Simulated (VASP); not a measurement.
# Band gap of BaWO4 at several levels of theory, part 2 of 3

How does the band gap of BaWO4 depend on the functional? The starting structure is a cell with measured lattice constants from the literature and the atomic positions of a computed structure of the Materials Project. The atoms were first relaxed with LDA in that cell, in a run that isn't shown, and the relaxed structure is the one below. Meshes and data sets differ where the inputs say so.

VASP 6.6.1.

Results so far: LDA 4.591 eV; PBE 4.702 eV.

## (4) Bands with r2SCAN

Level of this step: r2SCAN; plane waves and PAW (W, Ba_sv, O) (VASP).

r2SCAN adds the kinetic-energy density, costs more than a GGA and is run with LASPH.

The input, INCAR:

```
SYSTEM = BaWO4
PREC = Accurate
ENCUT = 460
EDIFF = 1E-06
NELM = 100
ISMEAR = 0
SIGMA = 0.03
LREAL = .FALSE.
ALGO = Normal
METAGGA = R2SCAN
LASPH = .TRUE.
NBANDS = 68
LORBIT = 11
LWAVE = .FALSE.
LCHARG = .FALSE.
KPAR = 16
```

The input, POSCAR:

```
BaWO4
1.0
   -2.8150000000      2.8150000000      6.3750000000
    2.8150000000     -2.8150000000      6.3750000000
    2.8150000000      2.8150000000     -6.3750000000
W Ba O
2 2 8
Direct
    0.0000000000      0.0000000000      0.0000000000
    0.7500000000      0.2500000000      0.5000000000
    0.5000000000      0.5000000000      0.0000000000
    0.2500000000      0.7500000000      0.5000000000
    0.5974793108      0.2029774943      0.1430022771
    0.7970225057      0.9400247827      0.3945018165
    0.9529774943      0.3099752173      0.1054981835
    0.2044770338      0.8474793108      0.8945018165
    0.5455229662      0.4025206892      0.6054981835
    0.0599752173      0.4544770338      0.8569977229
    0.6900247827      0.7955229662      0.6430022771
    0.1525206892      0.0470225057      0.3569977229
```

The input, KPOINTS:

```
Automatic mesh
0
Gamma
6 6 6
0 0 0
```

The input, KPOINTS_OPT:

```
Line mode
8
Line-mode
Reciprocal
  0.00000000   0.00000000   0.00000000 GAMMA
  0.00000000   0.00000000   0.50000000 X

  0.00000000   0.00000000   0.50000000 X
 -0.09749143   0.09749143   0.50000000 Y

 -0.09749143   0.09749143   0.50000000 Y
 -0.29874571   0.29874571   0.29874571 S

 -0.29874571   0.29874571   0.29874571 S
  0.00000000   0.00000000   0.00000000 GAMMA

  0.00000000   0.00000000   0.00000000 GAMMA
  0.50000000   0.50000000  -0.50000000 Z

  0.50000000   0.50000000  -0.50000000 Z
  0.29874571   0.70125429  -0.29874571 S1

  0.29874571   0.70125429  -0.29874571 S1
  0.00000000   0.50000000   0.00000000 N

  0.00000000   0.50000000   0.00000000 N
  0.25000000   0.25000000   0.25000000 P

  0.25000000   0.25000000   0.25000000 P
  0.50000000   0.50000000  -0.09749143 Y1

  0.50000000   0.50000000  -0.09749143 Y1
  0.50000000   0.50000000  -0.50000000 Z

  0.00000000   0.00000000   0.50000000 X
  0.25000000   0.25000000   0.25000000 P
```

The projector-augmented-wave data sets are W, Ba_sv and O (PBE family, release 64).

On the command line:

```bash
mpirun -np 16 vasp_std
```

Some long numbers in the logs are rounded to 6 decimals here.

The log of the run:

```text
[banner, memory and clock lines left out]
running   16 mpi-ranks, on    1 nodes
[...]
[... a notice as in an earlier step ...]

|                                                                             |
|               ----> ADVICE to this user running VASP <----                  |
|                                                                             |
|     You enforced a specific xc type in the INCAR file but a different       |
|     [... a line on the potential file left out ...]
|     I HOPE YOU KNOW WHAT YOU ARE DOING!                                     |
|                                                                             |

 LDA part: xc-table for (None), standard interpolation
 POSCAR, INCAR and KPOINTS ok, starting setup
[...]
entering main loop
       N       E                     dE             d eps       ncg     rms          rms(c)
DAV:   1     0.299222930004E+03    0.29922E+03   -0.37387E+04  4968   0.101E+03
DAV:   2    -0.246906777338E+03   -0.54613E+03   -0.51785E+03  6376   0.268E+02
[...]
1 F= -.23735531E+03 E0= -.23735531E+03  d E =-.903786E-20
 Start KPOINTS_OPT (optional k-point list driver)
k-point batch [1-36\88]
       N       E                     dE             ncg
DAV:   1    -0.165868934389E+04   -0.45650E+05     4896
DAV:   2    -0.204702976743E+05   -0.18812E+05     6248
DAV:   3    -0.216775751196E+05   -0.12073E+04     5800
DAV:   4    -0.217016878327E+05   -0.24113E+02     7124
DAV:   5    -0.217018580272E+05   -0.17019E+00     5896
DAV:   6    -0.217018629767E+05   -0.49496E-02     6384
DAV:   7    -0.217018630758E+05   -0.99075E-04     5652
DAV:   8    -0.217018630787E+05   -0.28733E-05     4468
DAV:   9    -0.217018630789E+05   -0.15834E-06     3412
[...]
k-point batch [73-88\88]
       N       E                     dE             ncg
DAV:   1     0.335500752087E+05   -0.27001E+05     2184
DAV:   2     0.251237007897E+05   -0.84264E+04     2792
DAV:   3     0.245845952495E+05   -0.53911E+03     2552
DAV:   4     0.245737706314E+05   -0.10825E+02     3200
DAV:   5     0.245737027902E+05   -0.67841E-01     2552
DAV:   6     0.245737009861E+05   -0.18041E-02     2720
DAV:   7     0.245737009493E+05   -0.36873E-04     2460
DAV:   8     0.245737009480E+05   -0.12291E-05     1936
DAV:   9     0.245737009480E+05   -0.62089E-07     1412
```

Run time: 17 min. Hardware: 16 MPI ranks of Intel Xeon Platinum 8259CL at 2.50GHz (Skylake/Cascade Lake), shared host; peak memory 13 GiB; 3.6 h of CPU time.

From OUTCAR (step 4):

```text
  Total        0.1767546      0.1767546     -0.3059702      0.0000009     -0.0000000      0.0000000
  in kB        1.4014714      1.4014714     -2.4260106      0.0000074     -0.0000000      0.0000000
  external PRESSURE =       0.1256441 kB  Pullay stress =       0.0000000 kB

 POSITION                                       TOTAL-FORCE (eV/Angst)
 -----------------------------------------------------------------------------------
      0.00000      0.00000      0.00000         0.000000      0.000000      0.000000
     -0.00000      2.81500      3.18750         0.000000      0.000000      0.000000
      0.00000      0.00000      6.37500         0.000000      0.000000      0.000000
      2.81500     -0.00000      3.18750         0.000000      0.000000     -0.000000
     -0.70797      1.51307      4.19127         0.031361      0.051616     -0.047620
      1.51307      0.70797      8.55873         0.051616     -0.031361      0.047620
     -1.51307      2.10703      7.37877        -0.051616      0.031361     -0.047620
      4.32807      0.70797      1.00377         0.051616     -0.031361     -0.047620
      1.30193      2.10703      2.18373        -0.051616      0.031361      0.047620
      3.52297      1.30193     -2.18373        -0.031361     -0.051616     -0.047620
      2.10703      1.51307      5.37123         0.031361      0.051616      0.047620
      0.70797      1.30193     -1.00377        -0.031361     -0.051616      0.047620
 -----------------------------------------------------------------------------------
    total drift:                               -0.000000     -0.000000      0.000000

  FREE ENERGIE OF THE ION-ELECTRON SYSTEM (eV)
  ---------------------------------------------------
  free  energy   TOTEN  =      -237.3553132898 eV

  energy  without entropy=     -237.3553132898  energy(sigma->0) =     -237.35531329

[... 2 parts as in an earlier step ...]

[... 1 further part left out ...]
[key lines of the parts left out:]
E-fermi :  -0.0850
```

r2SCAN gives a least gap of 5.126 eV, and a least direct gap of 5.151 eV. The least gap is +0.535 eV from that of LDA.

## (5) Bands with TB-mBJ

TB-mBJ is a local potential fitted to gaps: it costs far less than a hybrid but gives no energy. Its energies, forces and stress mean nothing.

Changes to INCAR since step 4:

```diff
@@ -4,3 +4,3 @@
 EDIFF = 1E-06
-NELM = 100
+NELM = 150
 ISMEAR = 0
@@ -9,3 +9,3 @@
 ALGO = Normal
-METAGGA = R2SCAN
+METAGGA = MBJ
 LASPH = .TRUE.
```

POSCAR is that of step 4.

KPOINTS is that of step 4.

KPOINTS_OPT is that of step 4.

On the command line:

```bash
mpirun -np 16 vasp_std
```

The log of the run:

```text
[banner, memory and clock lines left out]
running   16 mpi-ranks, on    1 nodes
[...]
[... a notice as in an earlier step ...]

 [... a notice as in an earlier step ...]

 LDA part: xc-table for (None), standard interpolation
 POSCAR, INCAR and KPOINTS ok, starting setup
[...]
entering main loop
       N       E                     dE             d eps       ncg     rms          rms(c)
DAV:   1     0.302177007599E+04    0.30218E+04   -0.36615E+04  4952   0.985E+02
DAV:   2     0.247482473750E+04   -0.54695E+03   -0.52047E+03  6424   0.264E+02
DAV:   3     0.244036731740E+04   -0.34457E+02   -0.34060E+02  5960   0.671E+01
DAV:   4     0.243960294418E+04   -0.76437E+00   -0.76112E+00  7224   0.901E+00
[...]
DAV:  28     0.246876769248E+04    0.12848E+03   -0.26674E+03  6588   0.148E+02    0.341E+01
DAV:  29     0.243159952651E+04   -0.37168E+02   -0.94025E+02  7136   0.976E+01    0.174E+01
DAV:  30     0.249194169183E+04    0.60342E+02   -0.25461E+02  6760   0.894E+01BRMIX: very serious problems
[...]
0.337003
 WARNING: Sub-Space-Matrix is not hermitian in DAV           37
 -0.402970
 WARNING: Sub-Space-Matrix is not hermitian in DAV           38
 -0.102158
 WARNING: Sub-Space-Matrix is not hermitian in DAV           39
  4.749957477014628E-002
 WARNING: Sub-Space-Matrix is not hermitian in DAV           40
  0.242704
 WARNING: Sub-Space-Matrix is not hermitian in DAV            1
  1.882441975229764E-002
 WARNING: Sub-Space-Matrix is not hermitian in DAV            2
 -1.201111046073806E-002
 WARNING: Sub-Space-Matrix is not hermitian in DAV            3
  0.255289
 WARNING: Sub-Space-Matrix is not hermitian in DAV            4
 -0.145929
 WARNING: Sub-Space-Matrix is not hermitian in DAV            5
 -0.550530
 WARNING: Sub-Space-Matrix is not hermitian in DAV            6
 -1.513920143090235E-002
 WARNING: Sub-Space-Matrix is not hermitian in DAV            7
   1.063791
 WARNING: Sub-Space-Matrix is not hermitian in DAV            8
  -1.341201
 WARNING: Sub-Space-Matrix is not hermitian in DAV            9
  0.691183
 WARNING: Sub-Space-Matrix is not hermitian in DAV           10
  0.170987
 WARNING: Sub-Space-Matrix is not hermitian in DAV           11
   1.079711
 WARNING: Sub-Space-Matrix is not hermitian in DAV           12
 -0.540160
Abort(1) on node <host> (rank 0 in comm 0): application called MPI_Abort(MPI_COMM_WORLD, 1) - process 0
```

The job ended after 13 min (16 MPI ranks).

VASP stopped with this message: “EDDAV: Call to ZHEGV failed”.

## (6) Bands with LDA+U (W d 6.2 eV)

The U is chosen by hand, not computed for this crystal, and pushes the named shell towards whole occupations.

The input, INCAR:

```
SYSTEM = BaWO4
PREC = Accurate
ENCUT = 460
EDIFF = 1E-06
NELM = 100
ISMEAR = 0
SIGMA = 0.03
LREAL = .FALSE.
ALGO = Normal
GGA = CA
NBANDS = 68
LDAU = .TRUE.
LDAUTYPE = 2
LDAUL = 2 -1 -1
LDAUU = 6.2 0 0
LDAUJ = 0 0 0
LDAUPRINT = 1
LASPH = .TRUE.
LMAXMIX = 4
LORBIT = 11
LWAVE = .FALSE.
LCHARG = .FALSE.
KPAR = 16
```

POSCAR is that of step 5.

KPOINTS is that of step 5.

KPOINTS_OPT is that of step 5.

PAW data sets: W, Ba_sv and O (LDA family, release 64).

On the command line:

```bash
mpirun -np 16 vasp_std
```

The log of the run:

```text
[banner, memory and clock lines left out]
running   16 mpi-ranks, on    1 nodes
[...]
[... a notice as in an earlier step ...]

 LDA part: xc-table for (Slater(with rela. corr.)+CA(PZ))
 , standard interpolation
 POSCAR, INCAR and KPOINTS ok, starting setup
[...]
entering main loop
       N       E                     dE             d eps       ncg     rms          rms(c)
DAV:   1     0.431141570441E+03    0.43114E+03   -0.36457E+04  4976   0.983E+02
DAV:   2    -0.865631134721E+02   -0.51770E+03   -0.49294E+03  6400   0.253E+02
DAV:   3    -0.117736520937E+03   -0.31173E+02   -0.30853E+02  5960   0.629E+01
DAV:   4    -0.118440538681E+03   -0.70402E+00   -0.70185E+00  7212   0.824E+00
[...]
DAV:  98     0.105961890619E+06    0.28194E+05   -0.25318E+04  8600   0.134E+02    0.342E+04
DAV:  99     0.215721977359E+06    0.10976E+06   -0.21728E+05  8544   0.127E+03    0.306E+04
DAV: 100     0.112738475685E+06   -0.10298E+06   -0.11906E+03  8096   0.179E+02
[...]
-207.889799553118
 WARNING: Sub-Space-Matrix is not hermitian in DAV            2
   6.366915
 WARNING: Sub-Space-Matrix is not hermitian in DAV            3
   101.622660276908
 WARNING: Sub-Space-Matrix is not hermitian in DAV            4
  -103.598269668424
 WARNING: Sub-Space-Matrix is not hermitian in DAV            5
   50.784527
 WARNING: Sub-Space-Matrix is not hermitian in DAV            6
  -33.319311
 WARNING: Sub-Space-Matrix is not hermitian in DAV            7
  0.448266
 WARNING: Sub-Space-Matrix is not hermitian in DAV            8
   20.459890
 WARNING: Sub-Space-Matrix is not hermitian in DAV            9
  -791435.066358408
 WARNING: Sub-Space-Matrix is not hermitian in DAV           10
  -1030820.00773606
 WARNING: Sub-Space-Matrix is not hermitian in DAV           11
  -853317.869925325
 WARNING: Sub-Space-Matrix is not hermitian in DAV           12
  -237613.257451956
 WARNING: Sub-Space-Matrix is not hermitian in DAV           13
  -965976.221681202
 WARNING: Sub-Space-Matrix is not hermitian in DAV           14
  -151704.298556411
 WARNING: Sub-Space-Matrix is not hermitian in DAV           15
  -269055.250451497
 WARNING: Sub-Space-Matrix is not hermitian in DAV           16
  -264403.180501129
Abort(1) on node <host> (rank 12 in comm 0): application called MPI_Abort(MPI_COMM_WORLD, 1) - process 12
```

It took 15 min on 16 MPI ranks.

VASP stopped with an error.

## (7) Bands with r2SCAN+U (W d 3.1 eV)

Changes to INCAR since step 6:

```diff
@@ -9,3 +9,4 @@
 ALGO = Normal
-GGA = CA
+METAGGA = R2SCAN
+LASPH = .TRUE.
 NBANDS = 68
@@ -14,6 +15,5 @@
 LDAUL = 2 -1 -1
-LDAUU = 6.2 0 0
+LDAUU = 3.1 0 0
 LDAUJ = 0 0 0
 LDAUPRINT = 1
-LASPH = .TRUE.
 LMAXMIX = 4
```

POSCAR is that of step 6.

KPOINTS is that of step 6.

KPOINTS_OPT is that of step 6.

Potentials, in the order of the species: W, Ba_sv and O (PBE family, release 64).

On the command line:

```bash
mpirun -np 16 vasp_std
```

The log of the run:

```text
[... set-up lines as in an earlier step ...]
 entering main loop
       N       E                     dE             d eps       ncg     rms          rms(c)
DAV:   1     0.304671831199E+03    0.30467E+03   -0.37388E+04  4968   0.101E+03
DAV:   2    -0.239922247645E+03   -0.54459E+03   -0.51620E+03  6348   0.267E+02
DAV:   3    -0.274437025950E+03   -0.34515E+02   -0.34103E+02  6048   0.688E+01
DAV:   4    -0.275308554253E+03   -0.87153E+00   -0.86812E+00  7244   0.998E+00
[...]
DAV:  14    -0.230001083078E+03    0.41126E-05   -0.11083E-04  5540   0.451E-02    0.644E-02
DAV:  15    -0.230001084405E+03   -0.13277E-05   -0.56615E-05  5220   0.389E-02    0.491E-02
DAV:  16    -0.230001084447E+03   -0.42233E-07   -0.35079E-06  4972   0.952E-03
   1 F= -.23000108E+03 E0= -.23000108E+03  d E =-.771490E-25
 Start KPOINTS_OPT (optional k-point list driver)
k-point batch [1-36\88]
       N       E                     dE             ncg
DAV:   1    -0.167434314220E+04   -0.45665E+05     4896
DAV:   2    -0.204586097627E+05   -0.18784E+05     6264
DAV:   3    -0.216732458051E+05   -0.12146E+04     5824
DAV:   4    -0.216988640809E+05   -0.25618E+02     7152
DAV:   5    -0.216990452669E+05   -0.18119E+00     5928
DAV:   6    -0.216990501454E+05   -0.48785E-02     6496
DAV:   7    -0.216990502312E+05   -0.85801E-04     5768
DAV:   8    -0.216990502341E+05   -0.28970E-05     4548
DAV:   9    -0.216990502343E+05   -0.16905E-06     3472
[...]
k-point batch [73-88\88]
       N       E                     dE             ncg
DAV:   1     0.335433583812E+05   -0.27008E+05     2184
DAV:   2     0.251284257586E+05   -0.84149E+04     2796
DAV:   3     0.245865476032E+05   -0.54188E+03     2576
DAV:   4     0.245750565344E+05   -0.11491E+02     3224
DAV:   5     0.245749822852E+05   -0.74249E-01     2596
DAV:   6     0.245749806329E+05   -0.16523E-02     2780
DAV:   7     0.245749805979E+05   -0.35010E-04     2480
DAV:   8     0.245749805968E+05   -0.11308E-05     1988
DAV:   9     0.245749805967E+05   -0.87406E-07     1484
```

Run time: 11 min. Hardware: 16 MPI ranks; peak memory 13 GiB; 3 h of CPU time.

From OUTCAR (step 7):

```text
  Total       -0.0734622     -0.0734622     -0.6681649      0.0000008      0.0000000      0.0000000
  in kB       -0.5824750     -0.5824750     -5.2978208      0.0000062      0.0000000      0.0000000
  external PRESSURE =      -2.1542569 kB  Pullay stress =       0.0000000 kB

 POSITION                                       TOTAL-FORCE (eV/Angst)
 -----------------------------------------------------------------------------------
      0.00000      0.00000      0.00000         0.000000     -0.000000      0.000000
     -0.00000      2.81500      3.18750         0.000000     -0.000000      0.000000
      0.00000      0.00000      6.37500         0.000000     -0.000000      0.000000
      2.81500     -0.00000      3.18750         0.000000     -0.000000      0.000000
     -0.70797      1.51307      4.19127         0.052064      0.095181     -0.092989
      1.51307      0.70797      8.55873         0.095181     -0.052064      0.092989
     -1.51307      2.10703      7.37877        -0.095181      0.052064     -0.092989
      4.32807      0.70797      1.00377         0.095181     -0.052064     -0.092989
      1.30193      2.10703      2.18373        -0.095181      0.052064      0.092989
      3.52297      1.30193     -2.18373        -0.052064     -0.095181     -0.092989
      2.10703      1.51307      5.37123         0.052064      0.095181      0.092989
      0.70797      1.30193     -1.00377        -0.052064     -0.095181      0.092989
 -----------------------------------------------------------------------------------
    total drift:                               -0.000000     -0.000000      0.000000

  FREE ENERGIE OF THE ION-ELECTRON SYSTEM (eV)
  ---------------------------------------------------
  free  energy   TOTEN  =      -230.0010844475 eV

  energy  without entropy=     -230.0010844475  energy(sigma->0) =     -230.00108445

[... 2 parts as in an earlier step ...]

[... 1 further part left out ...]
[key lines of the parts left out:]
E-fermi :  -0.0489
```

The log as kept lacks single lines of electronic cycles.

r2SCAN+U (W d 3.1 eV) gives a least gap of 5.422 eV, and a least direct gap of 5.492 eV. The least gap is +0.831 eV from that of LDA.

## Going back to the run that failed

The band run in step 6 stopped with an error:

```text
 WARNING: Sub-Space-Matrix is not hermitian in DAV           15
 WARNING: Sub-Space-Matrix is not hermitian in DAV           16
```

The first run and the new tries:

| run | outcome | wall time |
| --- | --- | --- |
| first run | stopped with an error | 15 min |
| the same settings | stopped with an error | 10 min |
| gentler mixing of the density and more electronic steps | stopped with an error | 4.5 min |
| the data sets W_sv_GW + Ba_sv_GW + O_GW at 520 eV and more electronic steps | converged after 26 cycles | 3.7 min |

The first run was on 16 MPI ranks of Intel Xeon Platinum 8259CL at 2.50GHz (Skylake/Cascade Lake), shared host. The new runs used another build of VASP 6.6.1, on 32 MPI ranks of AMD EPYC (Zen 4) in a virtual machine, shared host. The input that worked differs from the first in these lines:

```diff
-ENCUT = 460
+ENCUT = 520
-NELM = 100
+NELM = 300
-NBANDS = 68
```

Started by `mpirun -np 32 vasp_std`, it ends with:

```text
DAV:  24    -0.107487362452E+03    0.16588E-05   -0.24644E-06  4024   0.104E-02    0.232E-01
DAV:  25    -0.107487360449E+03    0.20031E-05   -0.77356E-06  4656   0.154E-02    0.686E-02
DAV:  26    -0.107487360570E+03   -0.12083E-06   -0.10499E-06  3168   0.849E-03
   1 F= -.10748736E+03 E0= -.10748736E+03  d E =-.816067E-42
```

Among its results: energy -107.4874 eV; gap 5.052 eV; pressure -1.46 GPa. The run that converged has the data sets W_sv_GW, Ba_sv_GW and O_GW in place of W, Ba_sv and O. Gentler mixing on the first data sets didn't help. The new run's energies have another zero than those of runs on the first data sets. It met EDIFF with the density's residual, rms(c), still at 0.0069, so the density is only roughly settled. A cycle that is hard to converge can have several self-consistent states close together, and this doesn't show that it found the lowest.

(Part 2 of 3 ends here.)

[Lines on the potential files, build, host, timing and source positions are cut from VASP's logs without a mark.]

[Logs are printed without paths, hosts, clocks, repeated set-up lines and the standing remarks that a program may print on its own settings, such as how far it seeks lower states.]

[Hosts, paths, dates, database ids (printed as entryN), source tags and the programs' standing remarks are cut or masked in the printed files.]
